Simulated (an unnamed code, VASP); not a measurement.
**Ge in two plane-wave programs**

Wanted: the spread between two codes on one cell, functional and k mesh. Of the first pair: The structure shown is the start of the unnamed-code relaxation below; VASP solves that cell, so the two are compared at the walk's first step.

Method: plane waves, with VASP 6.6.1 beside it; LDA, in the unnamed code.

### 1. Set-up

The cell holds 2 atoms: 2 Ge. Its edges and angles: a = 4.050 Å, b = 4.050 Å, c = 25.160 Å, α = 90.0°, β = 90.0°, γ = 120.0°. Vacuum lies along c. The height across the vacuum is the one that the program set for its solve, not the one typed.

### 2. The unnamed code: relaxation, LDA

The unnamed code runs on its NC files.

The two programs are compared at the cell with which this relaxation starts, whose forces are those of its first step.

File input.yaml:

```yaml
crystal:
  lattice:
    - [4.05, 0.0, 0.0]
    - [-2.025, 3.5074, 0.0]
    - [0.0, 0.0, 13.7]
  atoms:
    - { symbol: Ge, position: [0.333333, 0.666667, 0.524818] }
    - { symbol: Ge, position: [0.666667, 0.333333, 0.475182] }
  periodic: [true, true, false]
kpoints:
  mp_grid: { grid: [12, 12, 1] }
hamiltonian:
  xc: lda
  pseudopotentials: { kind: nc, accuracy: standard }
scf:
  occupations: { method: gaussian, width: 0.1 }
output:
  forces: true
  stress: true
  eigenvalues: true
  write_density: true
  write_potential: true
  elf: true
  volumetric_format: npy
relax:
  adjacent_minimum: "off"
  f_tol: 0.003
  max_steps: 80
  cell: { stress_2d_tol: 0.02 }
```

Launch:

```
$ dft run input.yaml --threads 4 --pin off --max-ram 8192MiB --backend cpu --events-out ev --progress --plain --runs-dir out
```

Numbers of over 12 decimals in the logs are rounded to 6 here.

The log of the run:

```text
Warning: crystal.periodic: the lattice vector that does not repeat stood 0.000° off the slab's normal, 13.700 Å along it as the deck builds it. The run solves the slab on a vector along the normal, 25.160 Å long, with every atom where it was (on the deck's vector they left 13.02 Å outside them, and the widest stretch free of ions among them is 0.68 Å). A fractional position that the run reports is one of the run's ce [...]
Warning: the atoms were moved onto the symmetric positions of the space group found under crystal.symmetry.tolerance 1.0e-5 (fractional; no operation is sought that the atoms, as they stand in a round, miss by more than twice it, and no atom is moved by as much as it), and the run uses the moved positions. Before a round's move an operation carried an atom to 4.05e-6 Å from where it should land, the largest such dist [...]
[...]
SCF iter   3: F=—  HF=-4855.177846 eV  |F-HF|=—  |Δ(HF+E_count)|=   1.55e-4  Δρ=7.05e-5  dr2=1.04e-5  ethr=4.52e-7  ⟨swp⟩=2.9  Hψ=706  notcnv=0
iter 4 did not close the SCF: its close was put off until two iterations running show no level that it waits for move by more than its bar (scf_convergence_deferred on its scf_iter line)
SCF iter   4: F=-4855.177841 eV  HF=-4855.177841 eV  |F-HF|=1.41e-8  |Δ(HF+E_count)|=   4.45e-6  Δρ=4.88e-6  dr2=4.88e-8  ethr=7.14e-10  ⟨swp⟩=18.3  Hψ=4462  notcnv=0
SCF iter   5: F=-4855.177841 eV  HF=-4855.177841 eV  |F-HF|=9.28e-10  |Δ(HF+E_count)|=   5.14e-9  Δρ=1.33e-6  dr2=2.63e-9  ethr=1.74e-10  ⟨swp⟩=9.5  Hψ=2582  notcnv=0
SCF 2 converged in 5 iterations: F = -4855.177841 eV  dr2 = 2.63e-9
relax step   2: F+E_penalty+E_count = -4855.17784128 eV  Δ(F+E_penalty+E_count) = -3.664e-2 eV  max|allowed force component| = 1.183e-1 eV/Å  Δτ_max = 0.0140 Å  P = -0.919 N/m  Ω = 348.341 Å³  energy of the carried Pulay correction = +1.939e-4 eV  fix = [c, alpha, beta]  reactions: c -0.000 N/m  (5 SCF iters, dr2 threshold 2.00e-7 eV, accepted)
[...]
relax step   3: F+E_penalty+E_count = -4855.18816440 eV  Δ(F+E_penalty+E_count) = -1.032e-2 eV  max|allowed force component| = 1.349e-2 eV/Å  Δτ_max = 0.0081 Å  P = +0.165 N/m  Ω = 338.917 Å³  energy of the carried Pulay correction = +4.011e-4 eV  fix = [c, alpha, beta]  reactions: c +0.000 N/m  (5 SCF iters, dr2 threshold 2.00e-7 eV, accepted)
[...]
relax step   4: F+E_penalty+E_count = -4855.18841169 eV  Δ(F+E_penalty+E_count) = -2.473e-4 eV  max|allowed force component| = 6.054e-3 eV/Å  Δτ_max = 0.0006 Å  P = +0.009 N/m  Ω = 340.258 Å³  energy of the carried Pulay correction = +3.713e-4 eV  fix = [c, alpha, beta]  reactions: c +0.000 N/m  (4 SCF iters, dr2 threshold 5.98e-8 eV, accepted)
[...]
relax step   5: F+E_penalty+E_count = -4855.18841618 eV  Δ(F+E_penalty+E_count) = -4.494e-6 eV  max|allowed force component| = 5.881e-4 eV/Å  Δτ_max = 0.0007 Å  P = +0.000 N/m  Ω = 340.287 Å³  energy of the carried Pulay correction = +3.706e-4 eV  fix = [c, alpha, beta]  reactions: c +0.000 N/m  (3 SCF iters, dr2 threshold 2.29e-9 eV, accepted)
[...]
relax step   6: F+E_penalty+E_count = -4855.18827366 eV  Δ(F+E_penalty+E_count) = +1.425e-4 eV  max|allowed force component| = 5.991e-4 eV/Å  Δτ_max = 0.0000 Å  P = -0.008 N/m  Ω = 340.287 Å³  fix = [c, alpha, beta]  reactions: c -0.000 N/m  stress off target by 7.76e-3 N/m on what of the cell is left free  SCF on the basis re-selected at this cell (its energy is not comparable with the rows above)  (4 SCF iters)
basis re-selected at this cell: Δ(F+E_penalty+E_count) = +1.425e-4 eV, ΔP = -0.008 N/m vs the last step (what re-selecting the basis moved, of the pressure what is left beyond the Pulay correction that the steps carried, after the strain that the cell walked since its last selection, with what the two solves' SCF thresholds leave and, on support functions, any second-order correction that the steps lacked; it is no m [...]
SCF converged after 4 iterations
Free energy (F): -4855.188274 eV
Harris-Foulkes:  -4855.188274 eV  (|F-HF|=8.00e-11)
Internal energy: -4855.186706 eV  (E = F + TS)
E sigma→0 (E₀):  -4855.187490 eV
Entropy (-TS):   -0.001567 eV (-0.784 meV/atom)
Fermi energy:    -4.691446 eV
--- Per-component energies (eV) ---
  E_band       = -663.579132
  E_kinetic    = 3638.073742
  E_local      = -32977.553836  (includes V_loc(G=0)·N_el)
  E_nonlocal   = -2516.094865
  E_hartree    = 15988.947259
  E_xc         = -1166.400122
  E_vxc        = -785.898676  (∫ρ·V_xc dr)
  E_ewald      = 12177.841116
  E_smearing   = -0.001567  (= −TS)
  E_closure    = 0.000000  (closes the sum)
  Σ components = -4855.188274   (vs F -4855.188274, Δ=0.00e0)
--- Forces (eV/Å), atoms counted from 1 ---
  atom   1  Ge     0.00000000    -0.00000000     0.00059909
  atom   2  Ge     0.00000000     0.00000000    -0.00059909
  max |Σ_I F_I| component: 4.63e-18 eV/Å
--- 2D stress c σ (N/m, compression-positive) ---
       -0.007755       0.000000      -0.000000
        0.000000      -0.007755       0.000000
       -0.000000       0.000000      -0.000000
  P = ½ c Tr σ = -0.0078 N/m
--- Band table (eV; the first three rows and the last of 19) ---
  k-point 0: bands = ["-29.4234", "-29.4234", "-29.3539", "-29.3539", "-29.3293", "-29.2338", "-29.1380", "-29.1380", "-29.1159", "-29.1159", "-16.4146", "-8.2521", "-5.2088", "-5.2088", "-4.0567", "-2.3331", "-0.7359", "-0.7359"]
  k-point 1: bands = ["-29.4283", "-29.4277", "-29.3527", "-29.3478", "-29.3274", "-29.2311", "-29.1490", "-29.1488", "-29.1066", "-29.1048", "-16.3344", "-8.2807", "-6.1342", "-5.3811", "-3.1711", "-2.2885", "-0.8343", "-0.4226"]
  k-point 2: bands = ["-29.4386", "-29.4360", "-29.3563", "-29.3346", "-29.3194", "-29.2240", "-29.1652", "-29.1632", "-29.0950", "-29.0885", "-16.0955", "-8.6500", "-6.9827", "-5.7748", "-2.6153", "-2.2002", "-0.4857", "0.1030"]
  k-point 18: bands = ["-29.4972", "-29.4063", "-29.4063", "-29.2960", "-29.2454", "-29.2454", "-29.2126", "-29.1411", "-29.1411", "-29.0129", "-13.1864", "-13.1864", "-8.7447", "-4.6914", "-4.6914", "-0.2997", "1.8760", "1.8760"]
--- Relaxed structure (5 steps of the walk, 5 accepted, 1 SCFs on fresh bases) ---
  F+E_penalty+E_count = -4855.18827366 eV   max|allowed force component| = 5.991e-4 eV/Å   (the final SCF, on the basis selected at the relaxed cell)
  cell:  # Å, volume = 340.2873 Å³
    - [3.951864, 0.0, 0]
    - [-1.975932, 3.422415, 0]
    - [0, 0, 25.1600264]
  atoms:
    - { symbol: Ge, position: [0.333333, 0.666667, 0.284901] }
    - { symbol: Ge, position: [0.666667, 0.333333, 0.259613] }
```

It took 29 s on 4 threads of Intel Xeon Platinum 8488C (Sapphire Rapids), shared host; peak memory 1.3 GiB.

The column dr2 measures how far the density is from self-consistency, as an energy; F and HF (Harris–Foulkes) agree once it is small.

### 3. VASP: single point, LDA, start cell, pair 1

The same cell, functional (in two slightly different forms), mesh and smearing now go to VASP, with its own data sets.

Lines of VASP's logs that name or quote its potential files are left out.

File INCAR:

```
SYSTEM = Ge
PREC = Accurate
ENCUT = 410
EDIFF = 1E-06
NELM = 120
ISMEAR = 0
SIGMA = 0.1
LREAL = .FALSE.
ALGO = Normal
GGA = PW92
NBANDS = 20
LORBIT = 11
LWAVE = .FALSE.
LCHARG = .FALSE.
ISIF = 2
LDIPOL = .TRUE.
IDIPOL = 3
DIPOL = 0.5 0.5 0.272
LVHAR = .TRUE.
LASPH = .TRUE.
GGA_COMPAT = .FALSE.
NELMDL = -8
KPAR = 2
```

File POSCAR:

```
Ge
1.0
    4.0499980000      0.0000000000      0.0000000000
   -2.0249990000      3.5074010000      0.0000000000
    0.0000000000      0.0000000000     25.1600260000
Ge
2
Direct
    0.3333333333      0.6666668092      0.2857710481
    0.6666666667      0.3333334758      0.2587434926
```

File KPOINTS:

```
Automatic mesh
0
Gamma
12 12 1
0 0 0
```

Potentials, in the order of the species: Ge_d (LDA family, release 64).

Launch:

```
$ mpirun -np 2 vasp_std
```

The log of the run:

```text
[banner, memory and clock lines left out]
running    2 mpi-ranks, on    1 nodes
 distrk:  each k-point on    1 cores,    2 groups
 distr:  one band on    1 cores,    1 groups

 POSCAR found type information on POSCAR Ge
 POSCAR found :  1 types and       2 ions
|                                                                             |
|               ----> ADVICE to this user running VASP <----                  |
|                                                                             |
|     You enforced a specific xc type in the INCAR file but a different       |
|     [... a line on the potential file left out ...]
|     I HOPE YOU KNOW WHAT YOU ARE DOING!                                     |
|                                                                             |

 LDA part: xc-table for (Slater(with rela. corr.)+PW92), standard interpolation
 POSCAR, INCAR and KPOINTS ok, starting setup
 FFT: planning ... GRIDC
 FFT: planning ... GRID_SOFT
 FFT: planning ... GRID
 WAVECAR not read
 entering main loop
       N       E                     dE             d eps       ncg     rms          rms(c)
DAV:   1     0.147690181397E+03    0.14769E+03   -0.13137E+04   912   0.123E+03
DAV:   2     0.611945616657E+01   -0.14157E+03   -0.13883E+03  1052   0.250E+02
DAV:   3    -0.867619516320E+01   -0.14796E+02   -0.14757E+02   988   0.105E+02
DAV:   4    -0.928051846666E+01   -0.60432E+00   -0.60388E+00   936   0.255E+01
DAV:   5    -0.931656824587E+01   -0.36050E-01   -0.36049E-01  1052   0.575E+00
DAV:   6    -0.931752594425E+01   -0.95770E-03   -0.95769E-03  1076   0.749E-01
DAV:   7    -0.931755360789E+01   -0.27664E-04   -0.27664E-04  1096   0.129E-01
DAV:   8    -0.931755506013E+01   -0.14522E-05   -0.14518E-05  1012   0.241E-02    0.288E+00
DAV:   9    -0.918221205273E+01    0.13534E+00   -0.62233E-02   928   0.293E+00    0.165E+00
DAV:  10    -0.910525169482E+01    0.76960E-01   -0.15269E-01   868   0.394E+00    0.158E-01
DAV:  11    -0.910576076119E+01   -0.50907E-03   -0.19447E-02   884   0.183E+00    0.808E-02
DAV:  12    -0.910549140192E+01    0.26936E-03   -0.12398E-03  1092   0.381E-01    0.507E-02
DAV:  13    -0.910570319594E+01   -0.21179E-03   -0.46263E-04   864   0.140E-01    0.211E-02
DAV:  14    -0.910596420601E+01   -0.26101E-03   -0.74796E-05   872   0.875E-02    0.157E-02
DAV:  15    -0.910660456917E+01   -0.64036E-03   -0.22293E-04   852   0.611E-02    0.677E-03
DAV:  16    -0.910684433656E+01   -0.23977E-03   -0.40040E-05   916   0.440E-02    0.496E-03
DAV:  17    -0.910704946104E+01   -0.20512E-03   -0.95958E-06   720   0.120E-02    0.399E-03
DAV:  18    -0.910714992232E+01   -0.10046E-03   -0.11823E-05   684   0.161E-02    0.165E-03
DAV:  19    -0.910722479390E+01   -0.74872E-04   -0.47596E-06   700   0.123E-02    0.116E-03
DAV:  20    -0.910723517405E+01   -0.10380E-04   -0.37220E-07   832   0.877E-03    0.539E-04
DAV:  21    -0.910725100707E+01   -0.15833E-04   -0.80706E-07   664   0.521E-03    0.698E-04
DAV:  22    -0.910725261274E+01   -0.16057E-05   -0.88602E-08   760   0.478E-03    0.140E-04
DAV:  23    -0.910725404218E+01   -0.14294E-05   -0.32757E-08   636   0.106E-03    0.110E-04
DAV:  24    -0.910725434403E+01   -0.30185E-06   -0.69609E-09   672   0.758E-04
   1 F= -.91072543E+01 E0= -.91064707E+01  d E =-.156721E-02
```

OUTCAR, selected parts (step 3):

```text
ion  position               nearest neighbor table
   1  0.333  0.667  0.286-   2 2.44   2 2.44   2 2.44
   2  0.667  0.333  0.259-   1 2.44   1 2.44   1 2.44

  LATTYP: Found a hexagonal cell.
 ALAT       =     4.0499980000
 C/A-ratio  =     6.2123551666

 Subroutine GETGRP returns: Found 12 space group operations
 (whereof  6 operations were pure point group operations)

The static configuration has the point symmetry C_3v.
 The point group associated with its full space group is D_3d.

 Found     19 irreducible k-points:

   k-points           NKPTS =     19   k-points in BZ     NKDIM =     19   number of bands    NBANDS=     20

   dimension x,y,z NGX =    28 NGY =   28 NGZ =  168
   dimension x,y,z NGXF=    56 NGYF=   56 NGZF=  336

   ENCUT  =  410.0 eV  30.13 Ry    5.49 a.u.   6.69  6.69 41.54*2*pi/ulx,y,z

   NELECT =      28.0000    total number of electrons

 k-points in reciprocal lattice and weights: Automatic mesh
   0.00000000  0.00000000  0.00000000       0.007
   0.08333333  0.00000000  0.00000000       0.042
   0.16666667  0.00000000  0.00000000       0.042
   0.25000000  0.00000000  0.00000000       0.042
   0.33333333  0.00000000  0.00000000       0.042
   0.41666667  0.00000000  0.00000000       0.042
   0.50000000  0.00000000  0.00000000       0.021
   0.08333333  0.08333333  0.00000000       0.042
   0.16666667  0.08333333  0.00000000       0.083
[...]
0.33333333  0.25000000  0.00000000       0.083
   0.33333333  0.33333333  0.00000000       0.014

 dipolmoment           0.000000      0.000000      0.000001 electrons x Angstroem

 average (electrostatic) potential at core
       1 -83.4204       2 -83.4204

 E-fermi :  -3.5594

 k-point     1 :       0.0000    0.0000    0.0000
  band No.  band energies     occupation
    ...
     10     -27.9428      2.00000
     11     -14.8279      2.00000
     12      -7.1075      2.00000
     13      -4.0372      2.00000
     14      -4.0372      2.00000
     15      -3.2413      0.00001
     16      -1.2282      0.00000
     17       0.2680      0.00000
     18       0.2680      0.00000
     19       0.9380      0.00000
    ...

 k-point     2 :       0.0833    0.0000    0.0000
  band No.  band energies     occupation
    ...
     10     -27.9348      2.00000
     11     -14.7528      2.00000
     12      -7.1767      2.00000
     13      -4.9227      2.00000
     14      -4.1936      2.00000
     15      -2.3370      0.00000
     16      -1.1954      0.00000
     17       0.1585      0.00000
     18       0.5540      0.00000
     19       1.0206      0.00000
    ...

 k-point     3 :       0.1667    0.0000    0.0000
  band No.  band energies     occupation
    ...
     10     -27.9207      2.00000
     11     -14.5290      2.00000
     12      -7.6079      2.00000
     13      -5.6350      2.00000
     14      -4.5533      2.00000
     15      -1.7085      0.00000
     16      -1.1465      0.00000
     17       0.3931      0.00000
     18       1.2616      0.00000
     19       1.2811      0.00000
    ...

  Total       -1.6756662     -1.6756661     -0.3031494     -0.0000000      0.0000000      0.0000000
  in kB       -7.5118478     -7.5118472     -1.3589893     -0.0000000      0.0000000      0.0000000
  external PRESSURE =      -5.4608948 kB  Pullay stress =       0.0000000 kB

  energy-cutoff  :      410.00
  volume of cell :      357.40
      direct lattice vectors                 reciprocal lattice vectors
     4.049998000  0.000000000  0.000000000     0.246913702  0.142555699  0.000000000
    -2.024999000  3.507401000  0.000000000     0.000000000  0.285111397  0.000000000
     0.000000000  0.000000000 25.160026000     0.000000000  0.000000000  0.039745587

 POSITION                                       TOTAL-FORCE (eV/Angst)
 -----------------------------------------------------------------------------------
     -0.00000      2.33827      7.19001        -0.000000      0.000000     -0.275621
      2.02500      1.16913      6.50999         0.000000     -0.000000      0.275621
 -----------------------------------------------------------------------------------
    total drift:                                0.000279     -0.000496      0.000078

  FREE ENERGIE OF THE ION-ELECTRON SYSTEM (eV)
  ---------------------------------------------------
  free  energy   TOTEN  =        -9.1072543440 eV

  energy  without entropy=       -9.1056871349  energy(sigma->0) =       -9.10647074

 vacuum level on the upper side and lower side of the slab         1.164         1.164

 total charge
# of ion       s       p       d       tot
------------------------------------------
    1        1.194   1.132  10.003  12.329
    2        1.194   1.132  10.003  12.329
--------------------------------------------------
tot          2.387   2.263  20.007  24.657

[... 3 further parts left out ...]
```

The run ends at a pressure of -0.55 GPa, with forces up to 0.28 eV/Å.

### 4. Comparison

Known differences besides the potentials themselves: the unnamed code cuts the interaction across the vacuum, VASP repeats the sheet with a dipole correction (LDIPOL); VASP's log shows a relativistic correction to its local exchange, the unnamed code's none; the unnamed code takes its cutoff from its data sets, VASP runs at 410 eV. Total energies have different zeros and are not compared.

Forces (eV/Å; atoms numbered as in POSCAR):

```
atom       unnamed x, y, z          VASP x, y, z
 Ge1  0.000, 0.000, -0.281  0.000, 0.000, -0.276
 Ge2   0.000, 0.000, 0.281   0.000, 0.000, 0.276
```

The forces differ by 2.9 meV/Å r.m.s., which is 1.8 % of the r.m.s. force of 0.159 eV/Å (both taken over all components). Where the cell holds vacuum, a pressure given here is an average over it and none of the material.

### 5. The unnamed code: relaxation, LDA

This run makes the geometry at which the two programs are then compared.

The structure compared here is the end of the unnamed-code relaxation.

This is the run of step 2 again, met here at its other cell.

### 6. VASP: single point, LDA, relaxed cell, pair 2

The same cell, functional (in two slightly different forms), mesh and smearing now go to VASP, with its own data sets.

INCAR is that of step 3.

File POSCAR:

```
Ge
1.0
    3.9518638817      0.0000000000      0.0000000000
   -1.9759319409      3.4224145139      0.0000000000
    0.0000000000      0.0000000000     25.1600264000
Ge
2
Direct
    0.3333333334      0.6666666668      0.2849013477
    0.6666666668      0.3333333334      0.2596131843
```

KPOINTS is that of step 3.

Launch:

```
$ mpirun -np 2 vasp_std
```

The log of the run:

```text
[banner, memory and clock lines left out]
running    2 mpi-ranks, on    1 nodes
[...]
[... a notice as in an earlier step ...]

 LDA part: xc-table for (Slater(with rela. corr.)+PW92), standard interpolation
 POSCAR, INCAR and KPOINTS ok, starting setup
[...]
entering main loop
       N       E                     dE             d eps       ncg     rms          rms(c)
DAV:   1     0.148238049574E+03    0.14824E+03   -0.13170E+04   912   0.128E+03
DAV:   2     0.608759738513E+01   -0.14215E+03   -0.13899E+03  1060   0.257E+02
DAV:   3    -0.869100703944E+01   -0.14779E+02   -0.14728E+02   960   0.106E+02
DAV:   4    -0.936635202806E+01   -0.67534E+00   -0.67492E+00   960   0.264E+01
[...]
DAV:  22    -0.915226116893E+01   -0.12535E-05   -0.43907E-08   768   0.333E-03    0.128E-04
DAV:  23    -0.915226274749E+01   -0.15786E-05   -0.36633E-08   652   0.111E-03    0.117E-04
DAV:  24    -0.915226298723E+01   -0.23974E-06   -0.60086E-09   680   0.835E-04
   1 F= -.91522630E+01 E0= -.91514794E+01  d E =-.156719E-02
```

OUTCAR, selected parts (step 6):

```text
  Total       -0.0775676     -0.0775676     -0.1113559      0.0000000     -0.0000000      0.0000000
  in kB       -0.3652123     -0.3652123     -0.5242978      0.0000000     -0.0000000      0.0000000
  external PRESSURE =      -0.4182408 kB  Pullay stress =       0.0000000 kB

 POSITION                                       TOTAL-FORCE (eV/Angst)
 -----------------------------------------------------------------------------------
     -0.00000      2.28161      7.16813        -0.000000      0.000000      0.009858
      1.97593      1.14080      6.53187         0.000000     -0.000000     -0.009858
 -----------------------------------------------------------------------------------
    total drift:                               -0.000000     -0.000000     -0.000024

  FREE ENERGIE OF THE ION-ELECTRON SYSTEM (eV)
  ---------------------------------------------------
  free  energy   TOTEN  =        -9.1522629872 eV

  energy  without entropy=       -9.1506957939  energy(sigma->0) =       -9.15147939

[... 1 part as in an earlier step ...]

[... 2 further parts left out ...]
[key lines of the parts left out:]
E-fermi :  -3.4771
```

The run ends at a pressure of -0.04 GPa, with forces up to 0.0099 eV/Å.

### 7. Comparison

The largest component of a force difference here is 9 meV/Å. Where the cell holds vacuum, a pressure given here is an average over it and none of the material.

(Continued in part 2 of 2.)

[Lines on the potential files, build, host, timing and source positions are cut from VASP's logs without a mark.]

[Logs are printed without paths, hosts, clocks, repeated set-up lines and the standing remarks that a program may print on its own settings, such as how far it seeks lower states.]

[Hosts, paths, dates, database ids (printed as entryN), source tags and the programs' standing remarks are cut or masked in the printed files.]

[VASP runs that did not converge can be left out without a line of their own.]
